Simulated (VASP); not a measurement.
# A VASP study of ZnO (zincite) (PBE): structure first, properties next, part 4 of 7

How well does PBE reproduce what experiment finds for ZnO (zincite)? The cell is relaxed first, and properties follow on it. The start is a cell from a database of measured crystal structures.

VASP 6.6.1, plane waves and PAW; the level of theory is named at each step.

So far, gap on the k-mesh (eV): 0.717 in steps 2, 3, 4 and 6. The relaxed cell has a = 3.289, c = 5.302 Å (conventional setting).

## 7. Zone-centre phonons (PBE)

Level of this step: PBE; plane waves and PAW (Zn, O) (VASP).

Zone-centre modes test whether the atoms sit at a minimum within this cell. IBRION = 8 takes the force constants from linear response, which needs tightly converged orbitals.

INCAR

```
SYSTEM = ZnO
PREC = Accurate
ENCUT = 520
EDIFF = 1E-08
NELM = 100
ISMEAR = 0
SIGMA = 0.05
LREAL = .FALSE.
ALGO = Normal
GGA = PE
NBANDS = 24
LORBIT = 11
LWAVE = .FALSE.
LCHARG = .FALSE.
KPAR = 4
IBRION = 8
LEPSILON = .TRUE.
ISIF = 2
```

POSCAR

```
ZnO
1.0
    3.2885064752      0.0000000000      0.0000000000
   -1.6442532376      2.8479301480      0.0000000000
    0.0000000000      0.0000000000      5.3018776255
Zn O
2 2
Direct
    0.3333333333      0.6666666667      0.4996979181
    0.6666666667      0.3333333333      0.9996979181
    0.6666666667      0.3333333333      0.3793120819
    0.3333333333      0.6666666667      0.8793120819
```

KPOINTS

```
Automatic mesh
0
Gamma
8 8 4
0 0 0
```

The projector-augmented-wave data sets are Zn and O (PBE family, release 64).

Command:

```sh
$ mpirun -np 4 vasp_std
```

The log of the run:

```text
[... set-up lines as in an earlier step ...]
 entering main loop
       N       E                     dE             d eps       ncg     rms          rms(c)
[... 14 cycles as in an earlier step ...]
DAV:  15    -0.178579003912E+02    0.17410E-06   -0.26038E-06  1496   0.139E-02    0.978E-04
DAV:  16    -0.178579003033E+02    0.87897E-07   -0.44547E-08  1800   0.260E-03    0.663E-04
DAV:  17    -0.178579002255E+02    0.77815E-07   -0.40867E-08  1352   0.171E-03    0.276E-04
DAV:  18    -0.178579002172E+02    0.82937E-08   -0.28321E-09   824   0.105E-03
   1 F= -.17857900E+02 E0= -.17857900E+02  d E =-.409437E-18
 Linear response reoptimize wavefunctions to high precision
DAV:   1    -0.178579002265E+02   -0.93560E-08   -0.36192E-09  1120   0.474E-04
DAV:   2    -0.178579002265E+02   -0.18190E-11   -0.22052E-10   800   0.118E-04
 Linear response G [H, r] |phi>, progress :
  Direction:   1
       N       E                     dE             d eps       ncg     rms
RMM:   1    -0.881797671594E+02   -0.88180E+02    0.35148E+02  2919   0.107E+02
RMM:   2    -0.931432901742E+02   -0.49635E+01   -0.10974E+01  2117   0.365E+01
RMM:   3    -0.936484453183E+02   -0.50516E+00   -0.90737E-01  2526   0.708E+00
RMM:   4    -0.936501538446E+02   -0.17085E-02   -0.31186E-03  2458   0.998E-01
RMM:   5    -0.936516422627E+02   -0.14884E-02    0.19941E-04  2616   0.219E-01
RMM:   6    -0.936517591393E+02   -0.11688E-03    0.85485E-05  2617   0.420E-02
RMM:   7    -0.936517704162E+02   -0.11277E-04    0.29956E-05  2638   0.116E-02
RMM:   8    -0.936517719048E+02   -0.14886E-05    0.31369E-05  2534   0.436E-03
RMM:   9    -0.936517710956E+02    0.80925E-06    0.66201E-04  2017   0.273E-03
RMM:  10    -0.936517720945E+02   -0.99888E-06    0.84191E-04  1768   0.225E-03
RMM:  11    -0.936517719868E+02    0.10771E-06    0.79524E-04  1614   0.213E-03
RMM:  12    -0.936517716503E+02    0.33646E-06    0.87622E-04  1491   0.210E-03
RMM:  13    -0.936517726758E+02   -0.10255E-05    0.79892E-04  1438   0.209E-03
 Linear response G [H, r] |phi>, progress :
  Direction:   2
       N       E                     dE             d eps       ncg     rms
RMM:   1    -0.931914224431E+02   -0.93191E+02    0.26917E+02  2905   0.104E+02
RMM:   2    -0.989909309996E+02   -0.57995E+01   -0.10940E+01  2152   0.351E+01
RMM:   3    -0.994239713471E+02   -0.43304E+00   -0.81898E-01  2546   0.652E+00
RMM:   4    -0.994257510328E+02   -0.17797E-02   -0.11792E-02  2483   0.925E-01
RMM:   5    -0.994262721576E+02   -0.52112E-03   -0.29634E-04  2624   0.193E-01
RMM:   6    -0.994263270006E+02   -0.54843E-04    0.52777E-06  2632   0.385E-02
RMM:   7    -0.994263358320E+02   -0.88315E-05   -0.27445E-05  2669   0.110E-02
RMM:   8    -0.994263361095E+02   -0.27747E-06   -0.33172E-05  2512   0.440E-03
RMM:   9    -0.994263358209E+02    0.28857E-06   -0.28418E-04  1955   0.292E-03
RMM:  10    -0.994263369891E+02   -0.11681E-05   -0.30778E-04  1757   0.244E-03
RMM:  11    -0.994263365100E+02    0.47904E-06   -0.26163E-04  1602   0.242E-03
RMM:  12    -0.994263363924E+02    0.11762E-06   -0.27936E-04  1476   0.234E-03
RMM:  13    -0.994263368567E+02   -0.46429E-06   -0.36023E-04  1453   0.234E-03
 Linear response G [H, r] |phi>, progress :
  Direction:   3
       N       E                     dE             d eps       ncg     rms
 LRF_COMMUTATOR internal error: the vector H(1)-e(1) S(1) |phi(0)> is not orthog
 onal to |phi(0)> (1.084804808576508E-004,2.386112141206098E-014)
 LRF_COMMUTATOR internal error: the vector H(1)-e(1) S(1) |phi(0)> is not orthog
 onal to |phi(0)> (1.151845275693952E-004,6.246739236992482E-015)
 LRF_COMMUTATOR internal error: the vector H(1)-e(1) S(1) |phi(0)> is not orthog
 onal to |phi(0)> (-1.035830948893715E-004,2.615095640035037E-014)
RMM:   1    -0.927850888154E+02   -0.92785E+02    0.29024E+02  2782   0.104E+02
 LRF_COMMUTATOR internal error: the vector H(1)-e(1) S(1) |phi(0)> is not orthog
 onal to |phi(0)> (1.151845275693952E-004,6.246739236992482E-015)
 LRF_COMMUTATOR internal error: the vector H(1)-e(1) S(1) |phi(0)> is not orthog
 onal to |phi(0)> (1.084804808576508E-004,2.386112141206098E-014)
 LRF_COMMUTATOR internal error: the vector H(1)-e(1) S(1) |phi(0)> is not orthog
 onal to |phi(0)> (-1.035830948893715E-004,2.615095640035037E-014)
RMM:   2    -0.961375822480E+02   -0.33525E+01   -0.10453E+01  2082   0.357E+01
 LRF_COMMUTATOR internal error: the vector H(1)-e(1) S(1) |phi(0)> is not orthog
 onal to |phi(0)> (1.151845275693952E-004,6.246739236992482E-015)
 LRF_COMMUTATOR internal error: the vector H(1)-e(1) S(1) |phi(0)> is not orthog
 onal to |phi(0)> (1.084804808576508E-004,2.386112141206098E-014)
 LRF_COMMUTATOR internal error: the vector H(1)-e(1) S(1) |phi(0)> is not orthog
 onal to |phi(0)> (-1.035830948893715E-004,2.615095640035037E-014)
RMM:   3    -0.966797414453E+02   -0.54216E+00   -0.94493E-01  2460   0.684E+00
RMM:   4    -0.966806335699E+02   -0.89212E-03   -0.14347E-02  2446   0.914E-01
RMM:   5    -0.966807942861E+02   -0.16072E-03   -0.92765E-04  2574   0.191E-01
RMM:   6    -0.966807917531E+02    0.25331E-05   -0.78705E-05  2541   0.348E-02
RMM:   7    -0.966807898244E+02    0.19286E-05   -0.16137E-05  2553   0.825E-03
RMM:   8    -0.966807888758E+02    0.94863E-06   -0.30101E-06  2285   0.194E-03
RMM:   9    -0.966807886728E+02    0.20303E-06   -0.70050E-07  1818   0.591E-04
RMM:  10    -0.966807885994E+02    0.73370E-07    0.10619E-07  1612   0.242E-04
RMM:  11    -0.966807885775E+02    0.21911E-07    0.42918E-07  1402   0.162E-04
RMM:  12    -0.966807885856E+02   -0.80768E-08    0.75495E-07  1269   0.146E-04
RMM:  13    -0.966807885773E+02    0.82589E-08    0.82497E-07  1221   0.142E-04
RMM:  14    -0.966807885858E+02   -0.84421E-08   -0.13045E-06  1185   0.143E-04
RMM:  15    -0.966807885786E+02    0.71668E-08   -0.14837E-06  1109   0.142E-04
 Linear response to external field (no local field effect), progress :
  Direction:   1
       N       E                     dE             d eps       ncg     rms          rms(c)
RMM:   1    -0.579927382272E+00   -0.57993E+00   -0.31523E+00  1950   0.453E+00
RMM:   2    -0.791896326831E+00   -0.21197E+00   -0.15252E-03  2334   0.111E+00
RMM:   3    -0.796025387743E+00   -0.41291E-02   -0.93873E-04  2459   0.179E-01
RMM:   4    -0.796193895306E+00   -0.16851E-03   -0.10027E-04  2535   0.289E-02
RMM:   5    -0.796197963610E+00   -0.40683E-05   -0.11030E-05  2539   0.546E-03
RMM:   6    -0.796198753283E+00   -0.78967E-06    0.21315E-07  2343   0.135E-03
RMM:   7    -0.796198995090E+00   -0.24181E-06   -0.52600E-07  1438   0.377E-04
RMM:   8    -0.796198944316E+00    0.50775E-07    0.25510E-07  1225   0.138E-04
[...]
RMM:   8    -0.889884843741E+00   -0.23835E-03   -0.12497E-06  6489   0.734E-03    0.585E-04
RMM:   9    -0.889889529173E+00   -0.46854E-05    0.12686E-07  6472   0.885E-04    0.222E-04
RMM:  10    -0.889893512181E+00   -0.39830E-05    0.26927E-07  6549   0.584E-04    0.403E-05
RMM:  11    -0.889894708288E+00   -0.11961E-05    0.13516E-07  4753   0.917E-05    0.155E-05
RMM:  12    -0.889894068492E+00    0.63980E-06    0.19955E-08  3442   0.556E-05    0.314E-06
 change of polarisation eV/A/(eV/A) component  2 :    -0.165     1.705    -0.000
 dielectric tensor                  component  2 :    -0.603     7.213    -0.000
 Linear response to external field, progress :
  Direction:   3
       N       E                     dE             d eps       ncg     rms          rms(c)
RMM:   1    -0.668031319264E+00   -0.66803E+00   -0.37177E+00  1928   0.448E+00
RMM:   2    -0.818739983144E+00   -0.15071E+00   -0.16123E-02  2312   0.108E+00    0.124E+00
RMM:   3    -0.817472831325E+00    0.12672E-02   -0.48667E-03  2370   0.482E-01    0.703E-01
RMM:   4    -0.840086030319E+00   -0.22613E-01   -0.54381E-03  2379   0.583E-01    0.521E-02
RMM:   5    -0.842456213841E+00   -0.23702E-02   -0.16597E-04  2229   0.104E-01    0.281E-02
RMM:   6    -0.844291396167E+00   -0.18352E-02   -0.56580E-05  2420   0.562E-02    0.918E-03
RMM:   7    -0.844490155204E+00   -0.19876E-03   -0.20148E-06  2421   0.934E-03    0.308E-03
RMM:   8    -0.844665447006E+00   -0.17529E-03   -0.37429E-07  2446   0.525E-03    0.446E-04
RMM:   9    -0.844672032470E+00   -0.65855E-05    0.43112E-08  2522   0.948E-04    0.197E-04
RMM:  10    -0.844674394449E+00   -0.23620E-05    0.82817E-09  2276   0.406E-04    0.308E-05
RMM:  11    -0.844674531900E+00   -0.13745E-06    0.88237E-10  1656   0.831E-05    0.104E-05
RMM:  12    -0.844674249578E+00    0.28232E-06   -0.25270E-10  1108   0.436E-05    0.197E-06
 change of polarisation eV/A/(eV/A) component  3 :    -0.087    -0.067     1.616
 dielectric tensor                  component  3 :    -0.316    -0.245     6.889
 Linear response DOF=           4
 Linear response progress:
  Degree of freedom:   1/  4
       N       E                     dE             d eps       ncg     rms          rms(c)
RMM:   1    -0.210020442104E+00   -0.21002E+00    0.12373E-02 10971   0.242E+00
RMM:   2    -0.208719399729E+00    0.13010E-02   -0.39845E-03  9463   0.558E-01    0.180E-01
RMM:   3    -0.208323523737E+00    0.39588E-03   -0.14624E-04 11171   0.894E-02    0.107E-01
RMM:   4    -0.207717160687E+00    0.60636E-03   -0.24721E-05 11088   0.438E-02    0.524E-03
RMM:   5    -0.207666526014E+00    0.50635E-04   -0.12069E-06 11454   0.539E-03    0.153E-03
RMM:   6    -0.207650372872E+00    0.16153E-04   -0.46261E-07 11382   0.225E-03    0.458E-04
RMM:   7    -0.207645864379E+00    0.45085E-05    0.25131E-08 11401   0.890E-04    0.948E-05
RMM:   8    -0.207646028799E+00   -0.16442E-06    0.23185E-08 11141   0.989E-05    0.419E-05
RMM:   9    -0.207646178778E+00   -0.14998E-06   -0.16355E-09 11366   0.726E-05    0.477E-06
RMM:  10    -0.207646140118E+00    0.38660E-07    0.68520E-09 12152   0.113E-05    0.236E-06
RMM:  11    -0.207646130946E+00    0.91729E-08   -0.10458E-09 12762   0.639E-06    0.981E-07
 first order change of Fermi-energy   0.45720E-03
 force on displaced ion       1 direction 1 :  -6.921   0.001   0.000
 Born effective charge ion    1 direction 1 :   2.167  -0.000  -0.000
 Linear response progress:
  Degree of freedom:   2/  4
       N       E                     dE             d eps       ncg     rms          rms(c)
RMM:   1    -0.219609800667E+00   -0.21961E+00    0.16256E-02  2940   0.246E+00
RMM:   2    -0.217017711301E+00    0.25921E-02   -0.40512E-03  2511   0.591E-01    0.175E-01
RMM:   3    -0.216440041085E+00    0.57767E-03   -0.12615E-04  2802   0.114E-01    0.108E-01
RMM:   4    -0.215938713746E+00    0.50133E-03   -0.23841E-04  2870   0.779E-02    0.420E-02
RMM:   5    -0.215676069490E+00    0.26264E-03   -0.13897E-04  2707   0.335E-02    0.576E-03
RMM:   6    -0.215652102626E+00    0.23967E-04    0.28481E-06  3015   0.813E-03    0.314E-03
RMM:   7    -0.215649801661E+00    0.23010E-05   -0.13171E-05  2578   0.527E-03    0.681E-04
RMM:   8    -0.215648943583E+00    0.85808E-06   -0.49118E-06  3028   0.187E-03    0.295E-04
RMM:   9    -0.215649776362E+00   -0.83278E-06   -0.22358E-06  2983   0.455E-04    0.866E-05
RMM:  10    -0.215650042816E+00   -0.26645E-06    0.50566E-08  2808   0.176E-04    0.282E-05
RMM:  11    -0.215650136353E+00   -0.93537E-07   -0.72429E-08  3040   0.719E-05    0.823E-06
RMM:  12    -0.215650117595E+00    0.18759E-07    0.96519E-08  2801   0.208E-05    0.380E-06
RMM:  13    -0.215650125506E+00   -0.79117E-08    0.61741E-09  2961   0.880E-06    0.740E-07
 first order change of Fermi-energy   0.29555E+00
 force on displaced ion       1 direction 3 :  -0.000   0.000 -10.528
 Born effective charge ion    1 direction 3 :   0.000   0.000   2.213
 Linear response progress:
  Degree of freedom:   3/  4
       N       E                     dE             d eps       ncg     rms          rms(c)
RMM:   1    -0.364958716158E+00   -0.36496E+00    0.58341E-01 13956   0.410E+00
RMM:   2    -0.358165232909E+00    0.67935E-02   -0.94297E-03  9180   0.974E-01    0.195E-01
RMM:   3    -0.359466018020E+00   -0.13008E-02   -0.80478E-04 10435   0.213E-01    0.110E-01
RMM:   4    -0.360972357743E+00   -0.15063E-02   -0.28980E-04  9252   0.108E-01    0.167E-02
RMM:   5    -0.360964861024E+00    0.74967E-05   -0.13198E-05 11183   0.264E-02    0.350E-03
RMM:   6    -0.360895854256E+00    0.69007E-04   -0.71328E-07  9723   0.545E-03    0.995E-04
RMM:   7    -0.360891897441E+00    0.39568E-05   -0.15723E-07 11236   0.175E-03    0.306E-04
RMM:   8    -0.360891010589E+00    0.88685E-06   -0.12729E-08 11198   0.487E-04    0.804E-05
RMM:   9    -0.360890573965E+00    0.43662E-06    0.25204E-09 11244   0.894E-05    0.248E-05
RMM:  10    -0.360890653144E+00   -0.79179E-07   -0.91953E-10 11251   0.421E-05    0.762E-06
RMM:  11    -0.360890775414E+00   -0.12227E-06    0.12527E-09 11012   0.202E-05    0.329E-06
RMM:  12    -0.360890761526E+00    0.13888E-07    0.50024E-09 10323   0.635E-06    0.892E-07
RMM:  13    -0.360890752641E+00    0.88848E-08    0.19523E-09  9761   0.400E-06    0.310E-07
 first order change of Fermi-energy   0.49177E-02
 force on displaced ion       3 direction 1 :  -7.477  -0.000   0.001
 Born effective charge ion    3 direction 1 :  -2.189   0.000   0.000
 Linear response progress:
  Degree of freedom:   4/  4
       N       E                     dE             d eps       ncg     rms          rms(c)
RMM:   1    -0.383534165976E+00   -0.38353E+00    0.57602E-01  3663   0.404E+00
RMM:   2    -0.375491049025E+00    0.80431E-02   -0.99121E-03  2380   0.101E+00    0.265E-01
RMM:   3    -0.376614263649E+00   -0.11232E-02   -0.11283E-03  2490   0.248E-01    0.134E-01
RMM:   4    -0.377827473234E+00   -0.12132E-02   -0.39705E-04  2441   0.121E-01    0.314E-02
RMM:   5    -0.377956643327E+00   -0.12917E-03   -0.15005E-05  2801   0.312E-02    0.103E-02
RMM:   6    -0.377865735236E+00    0.90908E-04   -0.45771E-06  2643   0.146E-02    0.127E-03
RMM:   7    -0.377877972105E+00   -0.12237E-04    0.14171E-08  2765   0.349E-03    0.653E-04
RMM:   8    -0.377880797960E+00   -0.28259E-05   -0.26875E-07  2706   0.136E-03    0.292E-04
RMM:   9    -0.377874948591E+00    0.58494E-05    0.99280E-08  2590   0.601E-04    0.479E-05
RMM:  10    -0.377875226864E+00   -0.27827E-06    0.28426E-08  2959   0.163E-04    0.313E-05
RMM:  11    -0.377875412090E+00   -0.18523E-06    0.49771E-09  2832   0.454E-05    0.778E-06
RMM:  12    -0.377875452223E+00   -0.40134E-07   -0.16857E-10  2921   0.131E-05    0.333E-06
RMM:  13    -0.377875489886E+00   -0.37663E-07   -0.28291E-09  2702   0.791E-06    0.809E-07
RMM:  14    -0.377875480735E+00    0.91509E-08   -0.85789E-10  2121   0.315E-06    0.274E-07
 first order change of Fermi-energy  -0.29606E+00
 force on displaced ion       3 direction 3 :   0.000  -0.000 -10.452
 Born effective charge ion    3 direction 3 :   0.000   0.000  -2.237
 Born effective charges drift removed
 Linear response finished
```

Wall time 7.7 min (4 MPI ranks of AMD EPYC 7R43, shared host); peak memory 1.7 GiB; 30 min of CPU time.

## Rerun: too coarse a k mesh for the dielectric tensor

The dielectric tensor of the phonon run in step 7 comes from a 8×8×4 mesh. It converges far more slowly with the k mesh than the energy does, because the transitions with the least energy weigh most and often lie in a small part of the zone. VASP doesn't warn of that, so only denser meshes can show it.

The rerun has a denser mesh (without the modes, to save time). Changes to INCAR:

```diff
-KPAR = 4
-IBRION = 8
```

KPOINTS:

```
Automatic mesh
0
Gamma
32 32 16
0 0 0
```

The runs of the test:

| run | k mesh | ε∞ xx | ε∞ zz | wall time |
| --- | --- | --- | --- | --- |
| first run | 8×8×4 | 7.213 | 6.889 | 7.7 min |
| the same again | 8×8×4 | 7.213 | 6.889 | 62 s (on 32 ranks) |
| test | 12×12×6 | 5.633 | 5.628 | 48 s (on 32 ranks) |
| test | 16×16×8 | 5.331 | 5.377 | 93 s (on 32 ranks) |
| test | 24×24×12 | 5.231 | 5.284 | 4.6 min (on 32 ranks) |
| rerun | 32×32×16 | 5.221 | 5.273 | 28 min |

The last step of the series changes these results by at most 0.012 in ε∞, which is about how well the rerun is converged in this setting. The first run was on 4 MPI ranks of AMD EPYC 7R43 (Zen 3), shared host. The new runs used another build of VASP 6.6.1, and the rerun was on 8 MPI ranks of AMD EPYC (Zen 4) in a virtual machine, shared host.

ε∞ xx goes from 7.213 to 5.221 (-27.6 %) and ε∞ zz goes from 6.889 to 5.273 (-23.5 %). These values supersede the first ones. Other numbers and conclusions above still rest on the first settings, and may be off too.

(Continued in part 5 of 7.)

[Lines on the potential files, build, host, timing and source positions are cut from VASP's logs without a mark.]

[Logs are printed without paths, hosts, clocks, repeated set-up lines and the standing remarks that a program may print on its own settings, such as how far it seeks lower states.]

[Hosts, paths, dates, database ids (printed as entryN), source tags and the programs' standing remarks are cut or masked in the printed files.]
